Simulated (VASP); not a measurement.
# GaN (P6_3mc) in VASP: a series of runs

GaN is run at these levels: r2SCAN; tasks: dielectric tensor.

Program: VASP 6.6.1. These are calculated values, not measurements. Logs are shortened: lines on timing, memory, paths and dates and some standing lists are left out, and cuts for length are marked.

### Step 1. The cell of the first run

Symmetry: P6_3mc, No. 186, hexagonal system. Conventional cell: a = 3.183 Å, b = 3.183 Å, c = 4.976 Å, α = 90.00°, β = 90.00°, γ = 120.00°. Within 2.5 Å of Ga (site symmetry 3m) lie 4 N at 1.91 to 1.93 Å. N (site symmetry 3m) has 4 Ga at 1.91 to 1.93 Å within 2.5 Å.

### Step 2. Dielectric tensor, r2SCAN (uniaxial z strain -4.0%)

File INCAR:

```
SYSTEM = GaN
PREC = Accurate
ENCUT = 520
EDIFF = 1E-8
ISMEAR = 0
SIGMA = 0.01
LREAL = .False.
LASPH = .True.
NELM = 80
ALGO = Normal
ISIF = 2
LWAVE = .False.
LCHARG = .False.
METAGGA = R2SCAN
LMIXTAU = .True.
LCALCEPS = .True.
```

File KPOINTS:

```
regular mesh
0
Gamma
  9 9 4
  0 0 0
```

File POSCAR:

```
GaN
1.0
    3.1831493761      0.0000000000      0.0000000000
   -1.5915746880      2.7566882238      0.0000000000
    0.0000000000      0.0000000000      4.9762802201
Ga N
2 2
Direct
    0.3333333333      0.6666666667     -0.0049025701
    0.6666666667      0.3333333333      0.4950974299
    0.3333333333      0.6666666667      0.3799025701
    0.6666666667      0.3333333333      0.8799025701
```

Potentials or basis: VASP PAW PBE potentials, release 64 (Ga_d, N).

On the command line:

```bash
> cat potpaw_PBE.64/Ga_d/POTCAR potpaw_PBE.64/N/POTCAR > POTCAR
> mpirun -np 1 vasp_std > vasp.out
```

OUTCAR:

```text
SYSTEM = GaN
   PREC = Accurate
   ENCUT = 520
   EDIFF = 1E-8
   ISMEAR = 0
   LREAL = .False.
   LASPH = .True.
   NELM = 80
   ISIF = 2
   METAGGA = R2SCAN

 ion  position               nearest neighbor table
   1  0.333  0.667  0.995-   3 1.91   4 1.93   4 1.93   4 1.93
   2  0.667  0.333  0.495-   4 1.91   3 1.93   3 1.93   3 1.93
   3  0.333  0.667  0.380-   1 1.91   2 1.93   2 1.93   2 1.93
   4  0.667  0.333  0.880-   2 1.91   1 1.93   1 1.93   1 1.93

  LATTYP: Found a hexagonal cell.
 ALAT       =     3.1831493761
 C/A-ratio  =     1.5633197290

  Lattice vectors:

 A1 = (   3.1831493761,   0.0000000000,   0.0000000000)
 A2 = (  -1.5915746880,   2.7566882238,   0.0000000000)
 A3 = (   0.0000000000,   0.0000000000,   4.9762802201)

Analysis of symmetry for initial positions (statically):
=====================================================================
 Subroutine PRICEL returns:
 Original cell was already a primitive cell.

 Routine SETGRP: Setting up the symmetry group for a
 hexagonal supercell.

 Subroutine GETGRP returns: Found 12 space group operations
 (whereof  6 operations were pure point group operations)
 out of a pool of 24 trial point group operations.

The static configuration has the point symmetry C_3v.
 The point group associated with its full space group is C_6v.

Analysis of symmetry for dynamics (positions and initial velocities):
=====================================================================
 Subroutine PRICEL returns:
 Original cell was already a primitive cell.

 Routine SETGRP: Setting up the symmetry group for a
 hexagonal supercell.

 Subroutine GETGRP returns: Found 12 space group operations
 (whereof  6 operations were pure point group operations)
 out of a pool of 24 trial point group operations.

The dynamic configuration has the point symmetry C_3v.
 The point group associated with its full space group is C_6v.

 Subroutine INISYM returns: Found 12 space group operations
 (whereof  6 operations are pure point group operations),
 and found     1 'primitive' translations

----------------------------------------------------------------------------------------

                                     Primitive cell

  volume of cell :      43.6666

  direct lattice vectors                    reciprocal lattice vectors
     3.183149376  0.000000000  0.000000000     0.314154280  0.181377058  0.000000000
    -1.591574688  2.756688224  0.000000000     0.000000000  0.362754116  0.000000000
     0.000000000  0.000000000  4.976280220     0.000000000  0.000000000  0.200953314

  length of vectors
     3.183149376  3.183149376  4.976280220     0.362754116  0.362754116  0.200953314

  position of ions in fractional coordinates (direct lattice)
     0.333333333  0.666666667  0.995097430
     0.666666667  0.333333333  0.495097430
     0.333333333  0.666666667  0.379902570
     0.666666667  0.333333333  0.879902570

  ion indices of the primitive-cell ions
   primitive index   ion index
                 1           1
                 2           2
                 3           3
                 4           4

----------------------------------------------------------------------------------------

 KPOINTS: regular mesh

Automatic generation of k-mesh.
 Grid dimensions read from file:
 generate k-points for:    9    9    4

 Generating k-lattice:

  Cartesian coordinates                     Fractional coordinates (reciprocal lattice)
     0.034906031  0.020153006  0.000000000     0.111111111  0.000000000  0.000000000
     0.000000000  0.040306013  0.000000000     0.000000000  0.111111111  0.000000000
     0.000000000  0.000000000  0.050238328     0.000000000  0.000000000  0.250000000

  Length of vectors
     0.040306013  0.040306013  0.050238328
[... 40 lines left out ...]
   dimension x,y,z NGXF=    48 NGYF=   48 NGZF=   80
   ions per type =               2   2
   NGX,Y,Z   is equivalent  to a cutoff of  12.53, 12.53, 13.36 a.u.
   NGXF,Y,Z  is equivalent  to a cutoff of  25.07, 25.07, 26.73 a.u.
 SYSTEM =  GaN
   PREC   = accura    normal or accurate (medium, high low for compatibility)
   ISTART =      0    job   : 0-new  1-cont  2-samecut
   ICHARG =      2    charge: 1-file 2-atom 10-const
   ISPIN  =      1    spin polarized calculation?
   LNONCOLLINEAR =      F non collinear calculations
   LSORBIT =      F    spin-orbit coupling
   LASPH  =      T    aspherical Exc in radial PAW
   ENCUT  =  520.0 eV  38.22 Ry    6.18 a.u.   5.92  5.92  9.25*2*pi/ulx,y,z
   NELM   =     80;   NELMIN=  2; NELMDL= -5     # of ELM steps
   EDIFF  = 0.1E-07   stopping-criterion for ELM
   LREAL  =      F    real-space projection
   EDIFFG = 0.1E-06   stopping-criterion for IOM
   NSW    =      0    number of steps for IOM
   IBRION =     -1    ionic relax: 0-MD 1-quasi-New 2-CG
   NFREE  =      0    steps in history (QN), initial steepest desc. (CG)
   ISIF   =      2    stress and relaxation
   ISYM   =      2    0-nonsym 1-usesym 2-fastsym
   POTIM  = 0.5000    time-step for ionic-motion
   TEBEG  =    0.0;   TEEND  =   0.0 temperature during run
   PSTRESS=    0.0 pullay stress
   NELECT =      36.0000    total number of electrons
   NUPDOWN=      -1.0000    fix difference up-down
   EMIN   =  10.00;   EMAX   =-10.00  energy-range for DOS
   EFERMI =   0.00;   METHOD = LEGACY
   ISMEAR =     0;   SIGMA  =   0.01  broadening in eV -4-tet -1-fermi 0-gaus
   EFERMI_NEDOS =   21; number of points for ismear=-14 and -15
   IALGO  =     38    algorithm
   IMIX   =      4    mixing-type and parameters
     AMIX     =   0.40;   BMIX     =  1.00
     AMIX_MAG =   1.60;   BMIX_MAG =  1.00
  volume/ion in A,a.u.               =      10.92        73.67
  Fermi-wavevector in a.u.,A,eV,Ry     =   1.535062  2.900846 32.060964  2.356414
  Thomas-Fermi vector in A             =   2.641903
   LORBIT       =      0    0 simple, 1 ext, 2 COOP (PROOUT), +10 PAW based schemes
   METAGGA = R2SCAN    functional components
   LHFCALC =     F    Hartree Fock is set to
   AEXX    =    0.0000 exact exchange contribution
   IVDW    =     0    specifies the selected vdW correction
   LEPSILON=     F    determine dielectric tensor
   LRPA    =     F    only Hartree local field effects (RPA)
   LRPA       =     F
 non-spin polarized calculation
 Gauss-broadening in eV      SIGMA  =   0.01
  energy-cutoff  :      520.00
  volume of cell :       43.67
 maximum number of plane-waves:      1194
 NGX is ok and might be reduce to    24
   NGX = 11   NGY = 11   NGZ = 19

 number of electron      35.9999999 magnetization

 Free energy of the ion-electron system (eV)
  ---------------------------------------------------
  ext. energy  EPLUGINS =         0.00000000
  ---------------------------------------------------
  free energy    TOTEN  =       -43.66451227 eV

  energy without entropy =      -43.66451227  energy(sigma->0) =      -43.66451227

 E-fermi :   5.7212     XC(G=0): -12.9052

 val. band max:        5.6769027984   @ k =   0.0000   0.0000   0.0000
 cond. band min:   10000.0000000000   @ k =   0.0000   0.0000   0.0000
 fundamental gap:   9994.3230972016
 Fermi energy:         5.7212172050

 k-point     1 :       0.0000    0.0000    0.0000
  band No.  band energies     occupation
      1     -11.6165      2.00000
      2     -10.4531      2.00000
      3      -8.2893      2.00000
      4      -8.2893      2.00000
      5      -8.2876      2.00000
      6      -8.2080      2.00000
[... 589 lines left out ...]
     21   10000.0000      0.00000
     22   10000.0000      0.00000

 [... further k-points ...]

------------------------ aborting loop because EDIFF is reached ----------------------------------------

            Ionic dipole moment: p[ion]=(     0.00000     0.00000    38.17583 ) |e| Angst

 Total electronic dipole moment: p[elc]=(    -0.00000     0.00000    -4.79706 ) |e| Angst

 MACROSCOPIC STATIC DIELECTRIC TENSOR (including local field effects)
 ------------------------------------------------------
           5.211134     0.000000    -0.000000
           0.000000     5.211134     0.000000
           0.000000     0.000000     5.165352
 ------------------------------------------------------

 PIEZOELECTRIC TENSOR (including local field effects) (e Angst)
          XX          YY          ZZ          XY          YZ          ZX
  --------------------------------------------------------------------------------
  x     0.00000    -0.00000     0.00000     0.00000     0.00000     1.35808
  y     0.00000    -0.00000     0.00000     0.00000     1.35811     0.00000
  z     1.23942     1.23942    -2.43713     0.00000     0.00000     0.00000

 PIEZOELECTRIC TENSOR (including local field effects) (C/m^2)
          XX          YY          ZZ          XY          YZ          ZX
  --------------------------------------------------------------------------------
  x     0.00000    -0.00000     0.00000     0.00000     0.00000     0.49829
  y     0.00000    -0.00000     0.00000     0.00000     0.49830     0.00000
  z     0.45476     0.45476    -0.89421     0.00000     0.00000     0.00000

 BORN EFFECTIVE CHARGES (including local field effects) (in |e|, cummulative output)
 ---------------------------------------------------------------------------------
 ion    1
    1     2.63210     0.00000     0.00000
    2     0.00000     2.63210    -0.00000
    3     0.00000     0.00000     2.74602
 ion    2
    1     2.63210     0.00000     0.00000
    2     0.00000     2.63210     0.00000
    3    -0.00000     0.00000     2.74602
 ion    3
    1    -2.63210    -0.00000     0.00000
    2    -0.00000    -2.63210    -0.00000
    3     0.00000    -0.00000    -2.74602
 ion    4
    1    -2.63210    -0.00000    -0.00000
    2    -0.00000    -2.63210     0.00000
    3    -0.00000     0.00000    -2.74602

  FORCE on cell =-STRESS in cart. coord.  units (eV):
  Direction    XX          YY          ZZ          XY          YZ          ZX
  --------------------------------------------------------------------------------------
  -------------------------------------------------------------------------------------
  Total        1.6292200      1.6292200      4.9031434      0.0000000     -0.0000000      0.0000000
  in kB       59.7779230     59.7779230    179.9018716      0.0000000     -0.0000000      0.0000000
  external PRESSURE =      99.8192392 kB  Pullay stress =       0.0000000 kB

 VOLUME and BASIS-vectors are now :
 -----------------------------------------------------------------------------
  energy-cutoff  :      520.00
  volume of cell :       43.67
      direct lattice vectors                 reciprocal lattice vectors
     3.183149376  0.000000000  0.000000000     0.314154280  0.181377058  0.000000000
    -1.591574688  2.756688224  0.000000000     0.000000000  0.362754116  0.000000000
     0.000000000  0.000000000  4.976280220     0.000000000  0.000000000  0.200953314

 POSITION                                       TOTAL-FORCE (eV/Angst)
 -----------------------------------------------------------------------------------
     -0.00000      1.83779      4.95188         0.000000     -0.000000      0.003524
      1.59157      0.91890      2.46374        -0.000000      0.000000      0.003524
     -0.00000      1.83779      1.89050        -0.000000      0.000000     -0.003524
      1.59157      0.91890      4.37864        -0.000000     -0.000000     -0.003524
 -----------------------------------------------------------------------------------
    total drift:                                0.000002      0.000003      0.067039

  FREE ENERGIE OF THE ION-ELECTRON SYSTEM (eV)
  ---------------------------------------------------
  free  energy   TOTEN  =       -43.6645122715 eV

  energy  without entropy=      -43.6645122715  energy(sigma->0) =      -43.66451227
```

Wall time 64 min (1 thread of Intel Xeon Platinum 8259CL at 2.50GHz (Skylake/Cascade Lake), shared host); peak memory 0.67 GiB.

What came out:

```yaml
Band_gap_on_the_k_mesh: 2.55 eV
Electronic_dielectric_tensor_diagonal: 5.21, 5.21, 5.17
Born_charges_mean_of_the_diagonal: Ga +2.67; N -2.67 e
```

Electronic dielectric tensor:
```
5.21 0.00 0.00
0.00 5.21 0.00
0.00 0.00 5.17
```

Born effective charge tensors (e):
atom 1, Ga
```
2.63 0.00 0.00
0.00 2.63 0.00
0.00 0.00 2.75
```
atom 2, Ga
```
2.63 0.00 0.00
0.00 2.63 0.00
0.00 0.00 2.75
```
atom 3, N
```
-2.63  0.00  0.00
 0.00 -2.63  0.00
 0.00  0.00 -2.75
```
atom 4, N
```
-2.63  0.00  0.00
 0.00 -2.63  0.00
 0.00  0.00 -2.75
```

Dipole moments of the cell (e·Å, modulo the quantum; the electronic one includes what the last applied field induces): ionic 0.000, 0.000, 38.176; electronic 0.000, 0.000, -4.797

Caveat: the cell differs from its parent crystal (uniaxial z strain -4.0%); the PAW data sets were made with another functional, which shifts forces and pressure a little.

(Part 1 of 2 ends here.)

Where the log of VASP gives a gap of about 10000 eV, its empty bands hold a placeholder energy. The results here don't use that gap.

Refining the calculation:

There is a warning in the output of the VASP run above:

```
One or more components of EFIELD_PEAD are too large for comfort. In
all probability, you are too near to the onset of Zener tunneling.
Possible SOLUTIONS:
) Choose a smaller electric field.
) Use a less dense grid of k-points.
```

The finite field is too strong for this gap and k mesh. Near the onset of Zener tunnelling the polarised state is no longer stable, and the response needn't be linear. A weaker field also needs a tight EDIFF, as the signal shrinks with it.

The run was repeated with this line in the INCAR, all else as before:

```
EFIELD_PEAD = 0.002 0.002 0.002
```

The warning no longer appears.

|  | first run | second run |
| --- | --- | --- |
| electronic dielectric constant, mean of the diagonal | 5.20 | 5.19 |
| largest Born charge in size, mean of the diagonal (e) | 2.67 | 2.74 |

With the change the largest Born charge rises by 0.07 e. The weaker field's signal is nearer the noise of the electronic convergence, so the difference is a guide to the uncertainty rather than a correction.

Both runs used VASP 6.6.1, the later one in a build with local bug fixes that don't change this comparison. The second took 27 min on one core of an Intel Xeon 6975P-C, on a shared host.
